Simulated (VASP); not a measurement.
Runs of VASP 6.6.1 on C. The structure is cubic, space group Fd-3m (No. 227). The conventional cell has a = 3.268 Å, b = 3.268 Å, c = 3.268 Å, α = 90.00°, β = 90.00°, γ = 90.00°. C (site symmetry -43m) is surrounded by 4 C at 1.41 Å. This isn't the form of C at room conditions, which is graphite.

```tsv
task	cell	rs prop	from scale	from	gap on the mesh (eV)	pressure (GPa)
single point	Fd-3m, 4.36 Å³/atom	ev0.94	0.94	1	4.54	38.3
relaxation of cell and atoms	relaxed	cell	-	0	4.21	0.0
single point	Fd-3m, 4.22 Å³/atom	ev0.91	0.91	1	4.67	(b)
Born charges and dielectric tensor	Fd-3m, 4.64 Å³/atom	gamma	-	1	4.24	-
single point	Fd-3m, 4.78 Å³/atom	ev1.03	1.03	1	4.12	(a)
```

Alike in all rows: level PBE; potentials or basis VASP PAW PBE potentials, recommended; no spin polarisation; k mesh 14 × 14 × 14; cutoff (eV) 200; smearing gaussian 0.02 eV.

Fill in the values left out.

(a) -24.9; (b) 65.8.

Caveats: so large a pressure means that the cell lies far from this level's equilibrium, or that cutoff or potentials fall short (some runs); the cell as given lies far from equilibrium (some runs).

A k mesh can miss the band edges.

Cost: 5 timed runs behind this (inputs of 2 atoms) needed 1.4 to 12 s of wall time each (median 1.4 s), on one MPI rank of Intel Xeon 6975P-C (Granite Rapids). Among them: PBE single point (3 runs), 1.4 s each; PBE cell relaxation, 4.1 s. Launch command: `mpirun -np 1 vasp_std > vasp.out`. This isn't a like-for-like benchmark. The hosts were shared, so the times are rough.

A closer look at the VASP input:

A setting needs another look in the VASP runs behind these results. With these potentials the plane-wave cutoff is too low for an accurate stress. An incomplete basis shows most in the stress, where it acts as a false pressure (Pulay stress), and so also in a relaxed cell. The usual choice for stresses is about 1.3 times the largest ENMAX.

The runs in the next table were repeated with the change shown and all else as before.

| run | change | quantity | first run | second run |
| --- | --- | --- | --- | --- |
| C, PBE, 14×14×14 mesh, fixed geometry, input cell of 4.22 Å³ per atom | ENCUT 200 → 520 | pressure (GPa) | 65.77 | 224.06 |
| C, PBE, 14×14×14 mesh, fixed geometry, input cell of 4.36 Å³ per atom | ENCUT 200 → 520 | pressure (GPa) | 38.33 | 188.84 |
| C, PBE, 14×14×14 mesh, fixed geometry, input cell of 4.78 Å³ per atom | ENCUT 200 → 520 | pressure (GPa) | -24.94 | 105.90 |
| C, PBE, 14×14×14 mesh, relaxed cell, input cell of 4.82 Å³ per atom | ENCUT 200 → 520 | relaxed volume per atom (Å³) | 4.64 | 5.70 |
| C, PBE, 14×14×14 mesh, input cell of 4.64 Å³ per atom | ENCUT 200 → 520 | gap on the k mesh (eV) | 4.24 | 4.60 |

As far as this setting goes, the second runs' values are the better ones. But at least one second run ends far from its input cell, whose plane waves it kept, so it should be relaxed again from there. The other settings and the input cells are as before, and weren't tested. What the text above works out from the first values needs another look. The first pressure is no guide to how far the cell lies from equilibrium.

All runs used VASP 6.6.1, the later ones in a build with local bug fixes that don't change this comparison. The second runs took 3.3 s to 49 s each on one core of an Intel Xeon, on a shared host.
